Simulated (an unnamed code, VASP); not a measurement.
**One calculation of B2As, two programs**

INCAR

```
SYSTEM = B2As
  PREC = Accurate
  ENCUT = 600
  EDIFF = 1E-6
  ISMEAR = 0
  SIGMA = 0.1
  LREAL = .False.
  LASPH = .True.
  NELM = 60
  ALGO = Normal
  ISIF = 3
  LWAVE = .False.
  LCHARG = .False.
  GGA = PE
  IBRION = 2
  NSW = 90
  EDIFFG = -0.04
```

Contents of KPOINTS:

```
regular mesh
0
Gamma
  4 4 4
  0 0 0
```

Contents of POSCAR:

```
B2As
1.0
    0.0000000000      3.2409810165      3.2409810165
    3.2409810165      0.0000000000      3.2409810165
    3.2409810165      3.2409810165      0.0000000000
B As
4 2
Direct
    0.6250000000      0.6250000000      0.6250000000
    0.1250000000      0.6250000000      0.6250000000
    0.6250000000      0.6250000000      0.1250000000
    0.6250000000      0.1250000000      0.6250000000
    0.0000000000      0.0000000000      0.0000000000
    0.2500000000      0.2500000000      0.2500000000
```

Input for the unnamed code:

```yaml
crystal:
  lattice:
    - [0.0, 3.2409810165, 3.2409810165]
    - [3.2409810165, 0.0, 3.2409810165]
    - [3.2409810165, 3.2409810165, 0.0]
  atoms:
    - { symbol: B, position: [0.625, 0.625, 0.625] }
    - { symbol: B, position: [0.125, 0.625, 0.625] }
    - { symbol: B, position: [0.625, 0.625, 0.125] }
    - { symbol: B, position: [0.625, 0.125, 0.625] }
    - { symbol: As, position: [0.0, 0.0, 0.0] }
    - { symbol: As, position: [0.25, 0.25, 0.25] }
basis:
  ecutwfc: 420
kpoints:
  mp_grid: { grid: [4, 4, 4] }
hamiltonian:
  xc: pbe
scf:
  occupations: { method: gaussian, width: 0.1 }
  lower_state_search: "off"
output:
  forces: true
  stress: true
  eigenvalues: true
relax:
  adjacent_minimum: "off"
  f_tol: 0.04
  max_steps: 70
  cell: { stress_tol: 0.4 }
```

Alike in both runs: task relaxation of cell and atoms; functional PBE; k mesh 4 × 4 × 4; occupations gaussian, width 0.1 eV; no spin polarisation.

|  | VASP | unnamed code |
| --- | --- | --- |
| version | VASP 6.6.1 | unnamed code |
| potentials or method | VASP PAW PBE potentials, release 64 (B, As), cutoff 600 eV | scalar-relativistic, plane waves, PAW |
| valence electrons in the cell | 22 | 42 |

|  | VASP | unnamed code | unnamed code less VASP |
| --- | --- | --- | --- |
| gap on the k mesh at the Fermi level, each at its own relaxed structure (eV) | none | none | - |
| relaxed volume (Å³/atom) | 10.37 | 10.36 | -0.008 |
| relaxed cell length with the largest relative difference (Å) | 4.448 | 4.447 | -0.0012 |

A gap of «none» marks a metal or a gap that the smearing closes. VASP's potentials hold 22 valence electrons a cell and the unnamed code's 42, so a difference there can come from the potentials and not from the codes.

The k mesh is coarse, so the values compare programs but aren't converged. Noted on VASP's run: too few bands were computed for a metal, which may touch its energy and stress.

Run times:

|  | unnamed code | VASP |
| --- | --- | --- |
| wall time | 3.3 s | not given |
| run on | 1 thread | 1 core |
| processor | Intel Xeon 6975P-C (Granite Rapids) | AMD EPYC 7R13 (Zen 3) |
| launch command | `dft run input.yaml --threads 1 --pin off --max-ram 2560MiB --backend cpu --events-out ev --progress --plain --runs-dir out` | `mpirun -np 1 vasp_std > vasp.out` |

Each time is that of a single run on a host shared with other jobs, which can slow it. The unnamed code's time covers its whole relaxation, of 5 steps. The unnamed code was a development build. These times show the scale of the cost.

A second look at the settings:

There is a warning in the output of the VASP run above:

```
Your highest band is occupied at some k-points! Unless you are
performing a calculation for an insulator or semiconductor, without
unoccupied bands, you have included TOO FEW BANDS!! Please increase
the parameter NBANDS in file INCAR to ensure that the highest band
is unoccupied at all k-points. It is always recommended to include
a few unoccupied bands to accelerate the convergence of
molecular-dynamics runs (even for insulators or semiconductors),
since the presence of unoccupied bands improves wavefunction
prediction and helps to suppress 'band-crossings'.
```

With 15 bands the highest one wasn't always empty. A run without an empty band can't tell whether further states should be occupied, and if they should, its results are off.

The run was repeated with this line in the INCAR, all else as before:

```
NBANDS = 21
```

The warning no longer appears.

|  | first run | second run |
| --- | --- | --- |
| relaxed volume per atom (Å³) | 10.37 | 10.37 |
| relaxed length of the first cell vector (Å) | 4.448 | 4.448 |

Here the values hardly move, which could only be known by checking.

Both runs used VASP 6.6.1, the later one in a build with local bug fixes.
